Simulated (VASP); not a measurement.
# Vacuum and the quasiparticle gap of a sheet of WSe2 monolayer (continued)

How does the G0W0 gap of a single sheet of WSe2 monolayer depend on the vacuum between its repeats?

Main program and level: VASP 6.6.1; PBE, no spin polarisation; plane waves and PAW (W, Se), in the first sound run; inputs show where later runs differ.

Report form: the programs' logs are mostly left out.

**4. Empty bands, box 11 Å**

ALGO = Exact makes the empty bands from the converged ground state in one step. LOPTICS writes the k-derivatives of the orbitals (WAVEDER), which give the long-wavelength limit of the screening.

INCAR

```
SYSTEM = WSe2
PREC = Accurate
ENCUT = 340
ISMEAR = 0
SIGMA = 0.01
LREAL = .FALSE.
GGA = PE
NBANDS = 208
LASPH = .TRUE.
ALGO = Exact
NELM = 1
LWAVE = .TRUE.
LCHARG = .FALSE.
LOPTICS = .TRUE.
NEDOS = 1000
CSHIFT = 0.1
```

POSCAR is that of step 3.

KPOINTS is that of step 3.

On the command line:

```bash
> mpirun -np 8 vasp_std
```

The job ended after 14 s (8 MPI ranks; peak memory 1.6 GiB; 97 s of CPU time).

The gap is read on the k-mesh alone, so it is an upper bound where the band edges lie off the mesh.

Numbers from this step:

```
gap on the k-mesh              : 1.541 eV
least direct gap on the k-mesh : 1.541 eV
```

WAVECAR now holds 208 bands for 26 electrons.

**5. G0W0, box 11 Å, bands in the sums 208**

This step: G0W0 on PBE, no spin polarisation; plane waves and PAW (W_sv_GW, Se_GW) (VASP 6.6.1).

One pass of GW corrects the levels to first order, with G and W from the starting orbitals.

INCAR

```
SYSTEM = WSe2
PREC = Accurate
ENCUT = 340
ISMEAR = 0
SIGMA = 0.01
LREAL = .FALSE.
GGA = PE
NBANDS = 208
LASPH = .TRUE.
ALGO = EVGW0
NELMGW = 1
ENCUTGW = 90
NOMEGA = 48
PRECFOCK = Fast
NBANDSGW = 24
LWAVE = .FALSE.
LCHARG = .FALSE.
```

POSCAR is that of step 4.

KPOINTS is that of step 4.

On the command line:

```bash
> mpirun -np 8 vasp_std
```

The job ended after 97 s (8 MPI ranks; peak memory 1.9 GiB).

Numbers from this step:

| Item | Value |
| --- | --- |
| quasiparticle gap on the mesh | 2.296 eV |
| smallest direct quasiparticle gap on the mesh | 2.296 eV |
| gap of the starting orbitals on the mesh | 1.541 eV |

GW takes the gap from 1.541 to 2.296 eV. The sheet keeps a typed, unrelaxed lattice constant, and the Coulomb interaction between its repeats isn't cut. Spin-orbit coupling is left out. The value holds for 208 bands, ENCUTGW = 90 eV and this mesh, and isn't shown to be converged in them. VASP warns that the automatic setting of its frequency mesh failed and advises more k points, so the value is in doubt.

**6. Ground state with more vacuum, box 12.5 Å, height 12.5**

This step: PBE, no spin polarisation; plane waves and PAW (W_sv_GW, Se_GW) (VASP 6.6.1).

The cell is made 12.5 Å high around the same sheet, and the chain is run again; the band count grows with the volume, so that the sums reach the same energy.

INCAR

```
SYSTEM = WSe2
PREC = Accurate
ENCUT = 340
EDIFF = 1E-08
NELM = 100
ISMEAR = 0
SIGMA = 0.01
LREAL = .FALSE.
ALGO = Normal
GGA = PE
NBANDS = 19
LASPH = .TRUE.
LORBIT = 11
LWAVE = .TRUE.
LCHARG = .FALSE.
KPAR = 8
```

POSCAR

```
WSe2
1.0
    3.3200000000      0.0000000000      0.0000000000
   -1.6600000000      2.8752043406      0.0000000000
    0.0000000000      0.0000000000     12.5000000000
W Se
1 2
Direct
    0.3333333333      0.6666666667      0.5000000000
    0.6666666667      0.3333333333      0.6340397802
    0.6666666667      0.3333333333      0.3659602198
```

KPOINTS is that of step 5.

On the command line:

```bash
> mpirun -np 8 vasp_std
```

Wall time 6.6 s (8 MPI ranks); peak memory 1.3 GiB; 43 s of CPU time.

Numbers from this step:

* Fermi energy: 0.7468 eV

**7. Empty bands, box 12.5 Å, height 12.5**

The empty bands are made again, for the run that follows.

INCAR

```
SYSTEM = WSe2
PREC = Accurate
ENCUT = 340
ISMEAR = 0
SIGMA = 0.01
LREAL = .FALSE.
GGA = PE
NBANDS = 232
LASPH = .TRUE.
ALGO = Exact
NELM = 1
LWAVE = .TRUE.
LCHARG = .FALSE.
LOPTICS = .TRUE.
NEDOS = 1000
CSHIFT = 0.1
```

POSCAR is that of step 6.

KPOINTS is that of step 6.

On the command line:

```bash
> mpirun -np 8 vasp_std
```

It took 18 s on 8 MPI ranks; peak memory 1.8 GiB.

WAVECAR now holds 232 bands for 26 electrons.

**8. G0W0, box 12.5 Å, bands in the sums 232, height 12.5**

This step: G0W0 on PBE, no spin polarisation; plane waves and PAW (W_sv_GW, Se_GW) (VASP 6.6.1).

G0W0 in the taller cell, at the same response cutoff, frequencies and mesh.

INCAR

```
SYSTEM = WSe2
PREC = Accurate
ENCUT = 340
ISMEAR = 0
SIGMA = 0.01
LREAL = .FALSE.
GGA = PE
NBANDS = 232
LASPH = .TRUE.
ALGO = EVGW0
NELMGW = 1
ENCUTGW = 90
NOMEGA = 48
PRECFOCK = Fast
NBANDSGW = 24
LWAVE = .FALSE.
LCHARG = .FALSE.
```

POSCAR is that of step 7.

KPOINTS is that of step 7.

On the command line:

```bash
> mpirun -np 8 vasp_std
```

It took 1.9 min on 8 MPI ranks; peak memory 2.3 GiB.

The gap is now 2.347 eV, +51 meV against the lowest cell. Of the change against the lowest cell, +0 meV is already in the starting gap. The sheet keeps a typed, unrelaxed lattice constant, and the Coulomb interaction between its repeats isn't cut. Spin-orbit coupling is left out. VASP warns that the automatic setting of its frequency mesh failed and advises more k points, so the value is in doubt.

**9. Ground state with more vacuum, box 14 Å, height 14**

This step: PBE, no spin polarisation; plane waves and PAW (W_sv_GW, Se_GW) (VASP 6.6.1).

The cell is made 14 Å high around the same sheet, and the chain is run again; the band count grows with the volume, so that the sums reach the same energy.

INCAR

```
SYSTEM = WSe2
PREC = Accurate
ENCUT = 340
EDIFF = 1E-08
NELM = 100
ISMEAR = 0
SIGMA = 0.01
LREAL = .FALSE.
ALGO = Normal
GGA = PE
NBANDS = 19
LASPH = .TRUE.
LORBIT = 11
LWAVE = .TRUE.
LCHARG = .FALSE.
KPAR = 8
```

POSCAR

```
WSe2
1.0
    3.3200000000      0.0000000000      0.0000000000
   -1.6600000000      2.8752043406      0.0000000000
    0.0000000000      0.0000000000     14.0000000000
W Se
1 2
Direct
    0.3333333333      0.6666666667      0.5000000000
    0.6666666667      0.3333333333      0.6196783751
    0.6666666667      0.3333333333      0.3803216249
```

KPOINTS is that of step 8.

On the command line:

```bash
> mpirun -np 8 vasp_std
```

The job ended after 7.2 s (8 MPI ranks; peak memory 1.4 GiB).

**10. Empty bands, box 14 Å, height 14**

INCAR

```
SYSTEM = WSe2
PREC = Accurate
ENCUT = 340
ISMEAR = 0
SIGMA = 0.01
LREAL = .FALSE.
GGA = PE
NBANDS = 264
LASPH = .TRUE.
ALGO = Exact
NELM = 1
LWAVE = .TRUE.
LCHARG = .FALSE.
LOPTICS = .TRUE.
NEDOS = 1000
CSHIFT = 0.1
```

POSCAR is that of step 9.

KPOINTS is that of step 9.

On the command line:

```bash
> mpirun -np 8 vasp_std
```

Elapsed: 22 s, on 8 MPI ranks; peak memory 2.1 GiB.

WAVECAR now holds 264 bands for 26 electrons.

**11. G0W0, box 14 Å, bands in the sums 264, height 14**

This step: G0W0 on PBE, no spin polarisation; plane waves and PAW (W_sv_GW, Se_GW) (VASP 6.6.1).

INCAR

```
SYSTEM = WSe2
PREC = Accurate
ENCUT = 340
ISMEAR = 0
SIGMA = 0.01
LREAL = .FALSE.
GGA = PE
NBANDS = 264
LASPH = .TRUE.
ALGO = EVGW0
NELMGW = 1
ENCUTGW = 90
NOMEGA = 48
PRECFOCK = Fast
NBANDSGW = 24
LWAVE = .FALSE.
LCHARG = .FALSE.
```

POSCAR is that of step 10.

KPOINTS is that of step 10.

On the command line:

```bash
> mpirun -np 8 vasp_std
```

Run time: 2.2 min. Hardware: 8 MPI ranks; peak memory 2.6 GiB.

The gap is now 2.387 eV, +91 meV against the lowest cell. Of the change against the lowest cell, +0 meV is already in the starting gap. The sheet keeps a typed, unrelaxed lattice constant, and the Coulomb interaction between its repeats isn't cut. Spin-orbit coupling is left out. VASP warns that the automatic setting of its frequency mesh failed and advises more k points, so the value is in doubt.

**12. Ground state with more vacuum, box 18 Å, height 18**

This step: PBE, no spin polarisation; plane waves and PAW (W_sv_GW, Se_GW) (VASP 6.6.1).

The cell is made 18 Å high around the same sheet, and the chain is run again; the band count grows with the volume, so that the sums reach the same energy.

INCAR

```
SYSTEM = WSe2
PREC = Accurate
ENCUT = 340
EDIFF = 1E-08
NELM = 100
ISMEAR = 0
SIGMA = 0.01
LREAL = .FALSE.
ALGO = Normal
GGA = PE
NBANDS = 19
LASPH = .TRUE.
LORBIT = 11
LWAVE = .TRUE.
LCHARG = .FALSE.
KPAR = 8
```

POSCAR

```
WSe2
1.0
    3.3200000000      0.0000000000      0.0000000000
   -1.6600000000      2.8752043406      0.0000000000
    0.0000000000      0.0000000000     18.0000000000
W Se
1 2
Direct
    0.3333333333      0.6666666667      0.5000000000
    0.6666666667      0.3333333333      0.5930831807
    0.6666666667      0.3333333333      0.4069168193
```

KPOINTS is that of step 11.

On the command line:

```bash
> mpirun -np 8 vasp_std
```

It took 8.8 s on 8 MPI ranks; peak memory 1.7 GiB.

**13. Empty bands, box 18 Å, height 18**

INCAR

```
SYSTEM = WSe2
PREC = Accurate
ENCUT = 340
ISMEAR = 0
SIGMA = 0.01
LREAL = .FALSE.
GGA = PE
NBANDS = 336
LASPH = .TRUE.
ALGO = Exact
NELM = 1
LWAVE = .TRUE.
LCHARG = .FALSE.
LOPTICS = .TRUE.
NEDOS = 1000
CSHIFT = 0.1
```

POSCAR is that of step 12.

KPOINTS is that of step 12.

On the command line:

```bash
> mpirun -np 8 vasp_std
```

The job ended after 41 s (8 MPI ranks; peak memory 2.8 GiB).

WAVECAR now holds 336 bands for 26 electrons.

**14. G0W0, box 18 Å, bands in the sums 336, height 18**

This step: G0W0 on PBE, no spin polarisation; plane waves and PAW (W_sv_GW, Se_GW) (VASP 6.6.1).

INCAR

```
SYSTEM = WSe2
PREC = Accurate
ENCUT = 340
ISMEAR = 0
SIGMA = 0.01
LREAL = .FALSE.
GGA = PE
NBANDS = 336
LASPH = .TRUE.
ALGO = EVGW0
NELMGW = 1
ENCUTGW = 90
NOMEGA = 48
PRECFOCK = Fast
NBANDSGW = 24
LWAVE = .FALSE.
LCHARG = .FALSE.
```

POSCAR is that of step 13.

KPOINTS is that of step 13.

On the command line:

```bash
> mpirun -np 8 vasp_std
```

Wall time 3.7 min (8 MPI ranks); peak memory 3.6 GiB.

The gap is now 2.482 eV, +186 meV against the lowest cell. Of the change against the lowest cell, +0 meV is already in the starting gap. The sheet keeps a typed, unrelaxed lattice constant, and the Coulomb interaction between its repeats isn't cut. Spin-orbit coupling is left out. VASP warns that the automatic setting of its frequency mesh failed and advises more k points, so the value is in doubt.

**15. Ground state with more vacuum, box 23 Å, height 23**

This step: PBE, no spin polarisation; plane waves and PAW (W_sv_GW, Se_GW) (VASP 6.6.1).

The cell is made 23 Å high around the same sheet, and the chain is run again; the band count grows with the volume, so that the sums reach the same energy.

INCAR

```
SYSTEM = WSe2
PREC = Accurate
ENCUT = 340
EDIFF = 1E-08
NELM = 100
ISMEAR = 0
SIGMA = 0.01
LREAL = .FALSE.
ALGO = Normal
GGA = PE
NBANDS = 19
LASPH = .TRUE.
LORBIT = 11
LWAVE = .TRUE.
LCHARG = .FALSE.
KPAR = 8
```

POSCAR

```
WSe2
1.0
    3.3200000000      0.0000000000      0.0000000000
   -1.6600000000      2.8752043406      0.0000000000
    0.0000000000      0.0000000000     23.0000000000
W Se
1 2
Direct
    0.3333333333      0.6666666667      0.5000000000
    0.6666666667      0.3333333333      0.5728477066
    0.6666666667      0.3333333333      0.4271522934
```

KPOINTS is that of step 14.

On the command line:

```bash
> mpirun -np 8 vasp_std
```

Run time: 11 s. Hardware: 8 MPI ranks; peak memory 1.9 GiB.

**16. Empty bands, box 23 Å, height 23**

INCAR

```
SYSTEM = WSe2
PREC = Accurate
ENCUT = 340
ISMEAR = 0
SIGMA = 0.01
LREAL = .FALSE.
GGA = PE
NBANDS = 432
LASPH = .TRUE.
ALGO = Exact
NELM = 1
LWAVE = .TRUE.
LCHARG = .FALSE.
LOPTICS = .TRUE.
NEDOS = 1000
CSHIFT = 0.1
```

POSCAR is that of step 15.

KPOINTS is that of step 15.

On the command line:

```bash
> mpirun -np 8 vasp_std
```

The job ended after 83 s (8 MPI ranks; peak memory 4 GiB; 10 min of CPU time).

WAVECAR now holds 432 bands for 26 electrons.

**17. G0W0, box 23 Å, bands in the sums 432, height 23**

This step: G0W0 on PBE, no spin polarisation; plane waves and PAW (W_sv_GW, Se_GW) (VASP 6.6.1).

INCAR

```
SYSTEM = WSe2
PREC = Accurate
ENCUT = 340
ISMEAR = 0
SIGMA = 0.01
LREAL = .FALSE.
GGA = PE
NBANDS = 432
LASPH = .TRUE.
ALGO = EVGW0
NELMGW = 1
ENCUTGW = 90
NOMEGA = 48
PRECFOCK = Fast
NBANDSGW = 24
LWAVE = .FALSE.
LCHARG = .FALSE.
```

POSCAR is that of step 16.

KPOINTS is that of step 16.

On the command line:

```bash
> mpirun -np 8 vasp_std
```

It took 6.1 min on 8 MPI ranks; peak memory 5.1 GiB.

The gap is now 2.568 eV, +272 meV against the lowest cell. Of the change against the lowest cell, +0 meV is already in the starting gap. The sheet keeps a typed, unrelaxed lattice constant, and the Coulomb interaction between its repeats isn't cut. Spin-orbit coupling is left out. VASP warns that the automatic setting of its frequency mesh failed and advises more k points, so the value is in doubt.

**18. Summary**

This step: GW series: G0W0 on PBE; plane waves and PAW (VASP 6.6.1).

Derived from the runs above.

Gaps by cell height:

```csv
cell height (Å),bands,Kohn-Sham gap at PBE (eV),quasiparticle gap (eV),direct quasiparticle gap (eV),cost (core minutes)
11,208,1.541,2.296,2.296,14.8
12.5,232,1.541,2.347,2.347,17.47
14,264,1.542,2.387,2.387,20.27
18,336,1.542,2.482,2.482,35.07
23,432,1.541,2.568,2.568,60
```

**19. Outcome**

```yaml
g0w0_on_pbe_208_bands_encutgw_90_ev_nomega_48_mesh_9x9x1: 1.541 → 2.296 eV
```

In words: G0W0 gives a quasiparticle gap of 2.296 eV on the mesh in the lowest cell, 0.75 eV over the PBE gap on the same mesh. On mesh and path the starting valence top lies at (0.333, 0.333) and the conduction bottom at (0.333, 0.333), so the starting gap is direct. Both points lie on the GW mesh. From a height of 11 to 23 Å the starting gap changes by +0 meV and the G0W0 gap by +272 meV: the repeated sheets screen one another through the long-range Coulomb interaction, which isn't cut here. A line against one over the height, fitted to all points, misses them by up to 11 meV and gives 2.81 eV at infinite height. Fitted without the tallest cell, the line predicts 2.541 eV for it, against 2.568 eV computed. The in-plane mesh is fixed, and for a sheet its error grows with the height, so the extrapolated value isn't the converged gap of the free sheet. Bands, response cutoff and mesh weren't tested for convergence. Spin-orbit coupling is left out; with W and Se in the cell it can split or shift band edges, by an amount that depends on which atoms form them and isn't tested here. VASP warned that the automatic setting of its frequency mesh failed, and advised more k points, in all GW runs. Those values are in doubt. Not tabulated here, as repeats of values shown or as unfit to read for their mesh, reference level or band range: pressures of a box with vacuum or a charge (ground state, ground state with more vacuum, relaxation); gaps (empty bands, relaxation); eps2 curves (empty bands); eps1 curves and static values (empty bands).

**Rerun on a finer frequency grid**

One thing was left open. The log of the run of step 17 says:

```text
|     Automatic setting of frequency mesh for GW failed. Frequency mesh       |
|     properly not suitable for determining QP energies. Consider             |
|     increasing number of kpoints.                                           |
```

NOMEGA = 48 has to cover frequencies up to 181 eV, and near 10 eV its points are 0.95 eV apart. Its first step, 1.07 eV, is too large beside a starting gap of 1.54 eV. The warning suggests more k points, but the grid itself can be refined on the same mesh. A coarse grid also brings a wide broadening, because the default CSHIFT goes as OMEGAMAX/NOMEGA, and that shifts the quasiparticle levels.

The rerun takes more frequencies, sets the end of the grid's dense part (OMEGAMAX), and fixes CSHIFT so that grid and broadening can be tested one at a time. After a fresh ground state and empty bands, the GW step runs with these changes:

```diff
-NOMEGA = 48
+NOMEGA = 384
+MAXMEM = 1400
+OMEGAMAX = 30
+CSHIFT = 0.2
```

MAXMEM only caps each rank's memory. The series that tests it:

| run | NOMEGA | OMEGAMAX (eV) | CSHIFT (eV) | spacing near 10 eV (eV) | grid warning | gap (eV) | wall time |
| --- | --- | --- | --- | --- | --- | --- | --- |
| first run | 48 | default | default | 0.95 | yes | 2.568 | 6.1 min |
| the same again | 48 | default | default | 0.95 | yes | 2.568 | 8.8 min |
| test | 192 | 30 | 0.4 | 0.29 | no | 2.334 | 11 min |
| test | 192 | 30 | 0.2 | 0.29 | no | 2.322 | 10 min |
| rerun | 384 | 30 | 0.2 | 0.15 | no | 2.317 | 13 min |

Doubling the grid from 192 to 384 points moves the gap by 5 meV, and the warning is gone. Halving the broadening from 0.4 to 0.2 eV moves it by 12 meV. That leaves about 0.02 eV of doubt from the frequency integration. The first run was on 8 MPI ranks of AMD EPYC 9R45 (Zen 5), shared host. The new runs used another build of VASP 6.6.1, on 16 MPI ranks of AMD EPYC (Zen 4) in a virtual machine, shared host.

Each of these GW runs was repeated in this way:

| run | first gap (eV) | rerun (eV) | change (eV) | NOMEGA | last doubling (eV) | wall time, on various hosts |
| --- | --- | --- | --- | --- | --- | --- |
| G0W0 on PBE, 208 bands, third cell vector 11.000 Å (step 5) | 2.296 | 2.129 | -0.167 | 48 → 384 | -0.002 | 97 s (8 ranks) → 3.7 min (8 ranks) |
| G0W0 on PBE, 232 bands, third cell vector 12.500 Å (step 8) | 2.347 | 2.162 | -0.185 | 48 → 384 | -0.008 | 1.9 min (8 ranks) → 3.7 min (8 ranks) |
| G0W0 on PBE, 264 bands, third cell vector 14.000 Å (step 11) | 2.387 | 2.188 | -0.199 | 48 → 384 | -0.003 | 2.2 min (8 ranks) → 5 min (8 ranks) |
| G0W0 on PBE, 336 bands, third cell vector 18.000 Å (step 14) | 2.482 | 2.251 | -0.231 | 48 → 384 | -0.003 | 3.7 min (8 ranks) → 11 min (8 ranks) |
| G0W0 on PBE, 432 bands, third cell vector 23.000 Å (step 17) | 2.568 | 2.317 | -0.251 | 48 → 384 | -0.005 | 6.1 min (8 ranks) → 13 min (16 ranks) |

The coarse grids put every gap too high, by 0.17 to 0.25 eV. The reruns' values replace them. The error isn't the same in every run: differences between these gaps change by up to 0.08 eV, so comparisons between the runs should be read from the reruns too. Any other number above that rests on the quasiparticle levels is still that of the coarse grid. The reruns keep the bands, response cutoff and k mesh of the first, so they say nothing about convergence in those.

[Lines on the potential files, build, host, timing and source positions are cut from VASP's logs without a mark.]

[Logs are printed without paths, hosts, clocks, repeated set-up lines and the standing remarks that a program may print on its own settings, such as how far it seeks lower states.]

[Hosts, paths, dates, database ids (printed as entryN), source tags and the programs' standing remarks are cut or masked in the printed files.]

[Pressures printed for these runs are not shown converged in the cutoff: they can be off by several GPa and have the wrong sign.]
